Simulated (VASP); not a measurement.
# Os (C2/c) in VASP: a series of runs, part 2 of 2

VASP 6.6.1. Earlier steps stand in the parts before.

## 3. Relaxation of cell and atoms, PBE

INCAR reads:

```
SYSTEM = Os
PREC = Accurate ; ENCUT = 600
EDIFF = 1E-7 ; ISMEAR = 0
SIGMA = 0.1 ; LREAL = .False.
LASPH = .True. ; NELM = 100
ALGO = Normal ; ISIF = 3
LWAVE = .False. ; LCHARG = .False.
GGA = PE ; IBRION = 2
NSW = 90 ; EDIFFG = -0.04
```

KPOINTS reads:

```
Automatic mesh
0
Gamma
  6 6 4
  0 0 0
```

POSCAR reads:

```
Os
1.0
    2.7708114005     -1.6524111625      0.0000000000
    2.7708114005      1.6524111625      0.0000000000
   -1.5463344264      0.0000000000      7.1702452881
Os
4
Direct
    0.9680000000      0.6020000000      0.0997000000
    0.3980000000      0.0320000000      0.4003000000
    0.0320000000      0.3980000000      0.9003000000
    0.6020000000      0.9680000000      0.5997000000
```

Potentials or basis: VASP PAW PBE potentials, release 64 (Os).

Started as:

```console
> cat potpaw_PBE.64/Os/POTCAR > POTCAR
> mpirun -np 1 vasp_std > vasp.out
```

OUTCAR:

```text
SYSTEM = Os
   PREC = Accurate
   ENCUT = 600
   EDIFF = 1E-7
   ISMEAR = 0
   LREAL = .False.
   LASPH = .True.
   NELM = 100
   ISIF = 3
   GGA = PE
   IBRION = 2
   NSW = 90
   EDIFFG = -0.04

 ion  position               nearest neighbor table
   1  0.968  0.602  0.100-   3 1.50   2 2.85   2 2.85   2 2.89   3 3.20   3 3.28
   2  0.398  0.032  0.400-   4 1.50   1 2.85   1 2.85   1 2.89   4 3.20   4 3.28
   3  0.032  0.398  0.900-   1 1.50   4 2.85   4 2.85   4 2.89   1 3.20   1 3.28
   4  0.602  0.968  0.600-   2 1.50   3 2.85   3 2.85   3 2.89   2 3.20   2 3.28

 -----------------------------------------------------------------------------
|                                                                             |
|           W    W    AA    RRRRR   N    N  II  N    N   GGGG   !!!           |
|           W    W   A  A   R    R  NN   N  II  NN   N  G    G  !!!           |
|           W    W  A    A  R    R  N N  N  II  N N  N  G       !!!           |
|           W WW W  AAAAAA  RRRRR   N  N N  II  N  N N  G  GGG   !            |
|           WW  WW  A    A  R   R   N   NN  II  N   NN  G    G                |
|           W    W  A    A  R    R  N    N  II  N    N   GGGG   !!!           |
|                                                                             |
|     The distance between some ions is very small. Please check the          |
|     nearest-neighbor list in the OUTCAR file.                               |
|     I HOPE YOU KNOW WHAT YOU ARE DOING!                                     |
|                                                                             |
 -----------------------------------------------------------------------------

  LATTYP: Found a base centered monoclinic cell.
 ALAT       =     5.5416228010
 B/A-ratio  =     0.5963636364
 C/A-ratio  =     1.3236360154
 COS(beta)  =    -0.2108132423

  Lattice vectors:

 A1 = (   2.7708114005,  -1.6524111625,   0.0000000000)
 A2 = (   2.7708114005,   1.6524111625,   0.0000000000)
 A3 = (  -1.5463344264,   0.0000000000,   7.1702452881)

Analysis of symmetry for initial positions (statically):
=====================================================================
 Subroutine PRICEL returns:
 Original cell was already a primitive cell.

 Routine SETGRP: Setting up the symmetry group for a
 base centered monoclinic supercell.

 Subroutine GETGRP returns: Found  4 space group operations
 (whereof  2 operations were pure point group operations)
 out of a pool of  4 trial point group operations.

The static configuration has the point symmetry S_2 .
 The point group associated with its full space group is C_2h.

Analysis of symmetry for dynamics (positions and initial velocities):
=====================================================================
 Subroutine PRICEL returns:
 Original cell was already a primitive cell.

 Routine SETGRP: Setting up the symmetry group for a
 base centered monoclinic supercell.

 Subroutine GETGRP returns: Found  4 space group operations
 (whereof  2 operations were pure point group operations)
 out of a pool of  4 trial point group operations.

The dynamic configuration has the point symmetry S_2 .
 The point group associated with its full space group is C_2h.

 Subroutine INISYM returns: Found  4 space group operations
 (whereof  2 operations are pure point group operations),
 and found     1 'primitive' translations

----------------------------------------------------------------------------------------

                                     Primitive cell

  volume of cell :      65.6582

  direct lattice vectors                    reciprocal lattice vectors
     2.770811400 -1.652411162  0.000000000     0.180452556 -0.302588128  0.038916381
[... 51 lines left out ...]
  0.166667  0.166667  0.000000      2.000000
  0.333333  0.166667  0.000000      4.000000
[... 16 lines left out ...]
 -0.333333  0.166667  0.250000      4.000000
 -0.166667  0.166667  0.250000      4.000000
 [... further k-points ...]
   k-points           NKPTS =     47   k-points in BZ     NKDIM =     47   number of bands    NBANDS=     20
   number of dos      NEDOS =    301   number of ions     NIONS =      4
   total plane-waves  NPLWV =  47040
   dimension x,y,z NGX =    28 NGY =   28 NGZ =   60
   dimension x,y,z NGXF=    56 NGYF=   56 NGZF=  120
   ions per type =               4
   NGX,Y,Z   is equivalent  to a cutoff of  14.43, 14.43, 13.60 a.u.
   NGXF,Y,Z  is equivalent  to a cutoff of  28.86, 28.86, 27.20 a.u.
 SYSTEM =  Os
   PREC   = accura    normal or accurate (medium, high low for compatibility)
   ISTART =      0    job   : 0-new  1-cont  2-samecut
   ICHARG =      2    charge: 1-file 2-atom 10-const
   ISPIN  =      1    spin polarized calculation?
   LNONCOLLINEAR =      F non collinear calculations
   LSORBIT =      F    spin-orbit coupling
   LASPH  =      T    aspherical Exc in radial PAW
   ENCUT  =  600.0 eV  44.10 Ry    6.64 a.u.   6.44  6.44 14.65*2*pi/ulx,y,z
   NELM   =    100;   NELMIN=  2; NELMDL= -5     # of ELM steps
   EDIFF  = 0.1E-06   stopping-criterion for ELM
   LREAL  =      F    real-space projection
   EDIFFG = -.4E-01   stopping-criterion for IOM
   NSW    =     90    number of steps for IOM
   IBRION =      2    ionic relax: 0-MD 1-quasi-New 2-CG
   NFREE  =      1    steps in history (QN), initial steepest desc. (CG)
   ISIF   =      3    stress and relaxation
   ISYM   =      2    0-nonsym 1-usesym 2-fastsym
   POTIM  = 0.5000    time-step for ionic-motion
   TEBEG  =    0.0;   TEEND  =   0.0 temperature during run
   PSTRESS=    0.0 pullay stress
   NELECT =      32.0000    total number of electrons
   NUPDOWN=      -1.0000    fix difference up-down
   EMIN   =  10.00;   EMAX   =-10.00  energy-range for DOS
   EFERMI =   0.00;   METHOD = LEGACY
   ISMEAR =     0;   SIGMA  =   0.10  broadening in eV -4-tet -1-fermi 0-gaus
   EFERMI_NEDOS =   21; number of points for ismear=-14 and -15
   IALGO  =     38    algorithm
   IMIX   =      4    mixing-type and parameters
     AMIX     =   0.40;   BMIX     =  1.00
     AMIX_MAG =   1.60;   BMIX_MAG =  1.00
  volume/ion in A,a.u.               =      16.41       110.77
  Fermi-wavevector in a.u.,A,eV,Ry     =   1.288334  2.434598 22.583010  1.659804
  Thomas-Fermi vector in A             =   2.420294
   LORBIT       =      0    0 simple, 1 ext, 2 COOP (PROOUT), +10 PAW based schemes
   GGA     = PE    functional components
   LHFCALC =     F    Hartree Fock is set to
   AEXX    =    0.0000 exact exchange contribution
   IVDW    =     0    specifies the selected vdW correction
   LEPSILON=     F    determine dielectric tensor
   LRPA    =     F    only Hartree local field effects (RPA)
 conjugate gradient relaxation of ions
 non-spin polarized calculation
 Gauss-broadening in eV      SIGMA  =   0.10
  energy-cutoff  :      600.00
  volume of cell :       65.66
 maximum number of plane-waves:      2222
 NGX is ok and might be reduce to    28
   NGX = 13   NGY = 13   NGZ = 29

--------------------------------------- Ionic step        1  -------------------------------------------

 number of electron      32.0000000 magnetization

 Free energy of the ion-electron system (eV)
  ---------------------------------------------------
  ext. energy  EPLUGINS =         0.00000000
  ---------------------------------------------------
  free energy    TOTEN  =        -1.61130306 eV

  energy without entropy =       -1.58572781  energy(sigma->0) =       -1.59851543

------------------------ aborting loop because EDIFF is reached ----------------------------------------

  FORCE on cell =-STRESS in cart. coord.  units (eV):
  Direction    XX          YY          ZZ          XY          YZ          ZX
  --------------------------------------------------------------------------------------
  -------------------------------------------------------------------------------------
  Total       -2.6836550     17.6410002    196.7451339      0.0000000      0.0000000      9.2344027
  in kB      -65.4859559    430.4717856   4800.9312593      0.0000000      0.0000000    225.3358541
  external PRESSURE =    1721.9723630 kB  Pullay stress =       0.0000000 kB
[... 2340 lines left out ...]
     19      11.0898      0.00000
     20      11.5096      0.00000

 [... further k-points ...]

[... ionic steps 4 to 53 ...]

--------------------------------------- Ionic step       54  -------------------------------------------

 number of electron      32.0000004 magnetization

------------------------ aborting loop because EDIFF is reached ----------------------------------------
[... 71 lines left out ...]
--------------------------------------- Ionic step       56  -------------------------------------------

 number of electron      32.0000004 magnetization

 Free energy of the ion-electron system (eV)
  ---------------------------------------------------
  ext. energy  EPLUGINS =         0.00000000
  ---------------------------------------------------
  free energy    TOTEN  =       -44.37517946 eV

  energy without entropy =      -44.36188430  energy(sigma->0) =      -44.36853188

 E-fermi :   9.1120     XC(G=0): -13.9075

 val. band max:        9.1101067333   @ k =   0.5000   0.3333   0.5000
 cond. band min:       9.1182048079   @ k =   0.1667   0.1667   0.5000
 fundamental gap:      0.0080980745
 Fermi energy:         9.1120287413
[... 583 lines left out ...]
  FREE ENERGIE OF THE ION-ELECTRON SYSTEM (eV)
  ---------------------------------------------------
  free  energy   TOTEN  =       -44.3751794574 eV

  energy  without entropy=      -44.3618842950  energy(sigma->0) =      -44.36853188

 reached required accuracy - stopping structural energy minimisation
```

CONTCAR:

```text
Os
   1.00000000000000
     2.3704907448681016   -1.3666956853210228   -0.0374918772568481
     2.3704907448681016    1.3666956853210228   -0.0374918772568481
    -1.4456968767759688    0.0000000000000000    8.8864940765395755
  Os
     4
Direct
     0.1252054011305767    0.6263538397237334    0.3749964698267426
     0.3736461602762669    0.8747945988694231    0.1250035301732578
     0.8747945988694231    0.3736461602762669    0.6250035301732579
     0.6263538397237334    0.1252054011305767    0.8749964698267421

  0.00000000E+00  0.00000000E+00  0.00000000E+00
  0.00000000E+00  0.00000000E+00  0.00000000E+00
  0.00000000E+00  0.00000000E+00  0.00000000E+00
  0.00000000E+00  0.00000000E+00  0.00000000E+00
```

It took 28 min on 1 thread of Intel Xeon 6975P-C (Granite Rapids), shared host; peak memory 0.25 GiB.

What came out:

```yaml
Free_energy: -44.3752 eV
Relaxed_volume: 14.36 Å³/atom
Relaxed_cell: a = 2.737 Å, b = 2.737 Å, c = 9.003 Å, α = 98.78°, β = 98.78°, γ = 59.92°
Space_group_after_relaxing_to_0.05_Å: Fm-3m (No. 225)
Energy_gained_by_relaxing: 10691.0 meV/atom
Ionic_steps: 56
Pressure_after_relaxing: -0.2 GPa
Largest_force_after_relaxing: 0.033 eV/Å
```

Forces on the atoms (eV/Å):
```
Os  -0.026 -0.012  0.015
Os   0.026 -0.012 -0.015
Os   0.026  0.012 -0.015
Os  -0.026  0.012  0.015
```

Step by step:
```tsv
step	energy change (eV)	largest force (eV/Å)	pressure (GPa)	volume (Å³)
1	0.0000	70.1235	172.20	65.66
3	53.4320	153.4295	158.20	135.06
5	-29.7189	10.6156	5.23	100.68
7	-36.2224	1.4107	-33.68	78.37
9	-37.5439	0.6685	-8.27	69.00
11	-37.6076	0.1709	-15.88	70.36
13	-38.9540	1.6488	35.35	57.27
15	-39.9091	1.5968	64.66	52.47
17	-41.8437	0.8772	18.72	55.96
19	-41.9214	0.8167	11.10	56.88
21	-42.0674	0.6934	-1.13	58.55
23	-42.0858	0.6559	-1.54	58.60
25	-42.1344	0.6468	4.57	57.68
27	-42.1615	0.5794	1.32	58.11
29	-42.1983	0.4321	-10.62	59.92
31	-42.2311	0.4993	-6.27	59.17
33	-42.3425	0.6796	-2.54	58.45
35	-42.3705	0.8186	0.48	57.96
37	-42.5406	1.0986	2.52	57.42
39	-42.6134	0.8111	-1.79	57.90
41	-42.6702	0.5998	0.99	57.40
43	-42.7169	0.4834	0.37	57.42
45	-42.7502	0.2713	0.37	57.37
47	-42.7586	0.1423	-0.90	57.54
49	-42.7612	0.1034	0.50	57.34
51	-42.7625	0.0818	0.00	57.41
53	-42.7637	0.0451	0.22	57.38
55	-42.7638	0.0290	-0.36	57.46
56	-42.7639	0.0327	-0.16	57.43
```

Final structure:
```
Os
1.0
     2.37049   -1.36670   -0.03749
     2.37049    1.36670   -0.03749
    -1.44570    0.00000    8.88649
Os
4
Direct
  0.12521 0.62635 0.37500
  0.37365 0.87479 0.12500
  0.87479 0.37365 0.62500
  0.62635 0.12521 0.87500
```

Caveat: the k points lie up to 0.44 Å⁻¹ apart in the final cell; the bands computed are all filled at some k points, so no gap is given; spin-orbit coupling is left out, which moves the levels of the heavy elements.

Follow-up:

The output of one of the VASP runs behind these results (Os, PBE, 6×6×4 mesh) holds a warning:

```
Your highest band is occupied at some k-points! Unless you are
performing a calculation for an insulator or semiconductor, without
unoccupied bands, you have included TOO FEW BANDS!! Please increase
the parameter NBANDS in file INCAR to ensure that the highest band
is unoccupied at all k-points. It is always recommended to include
a few unoccupied bands to accelerate the convergence of
molecular-dynamics runs (even for insulators or semiconductors),
since the presence of unoccupied bands improves wavefunction
prediction and helps to suppress 'band-crossings'.
```

With 20 bands the highest one wasn't always empty. A run without an empty band can't tell whether further states should be occupied, and if they should, its results are off.

So the calculation was run again with this line in the INCAR, all else as before:

```
NBANDS = 28
```

The warning no longer appears.

|  | first run | second run |
| --- | --- | --- |
| energy per atom, σ → 0 (eV) | -11.0921 | -11.0921 |
| relaxed volume per atom (Å³) | 14.36 | 14.36 |
| relaxed length of the first cell vector (Å) | 2.737 | 2.737 |
| relaxed length of the third cell vector (Å) | 9.003 | 9.002 |

Here the values hardly move, which could only be known by checking.

Both runs used VASP 6.6.1, the later one in a build with local bug fixes. The second took 39 min on one core of an Intel Xeon Platinum 8259CL, on a shared host.
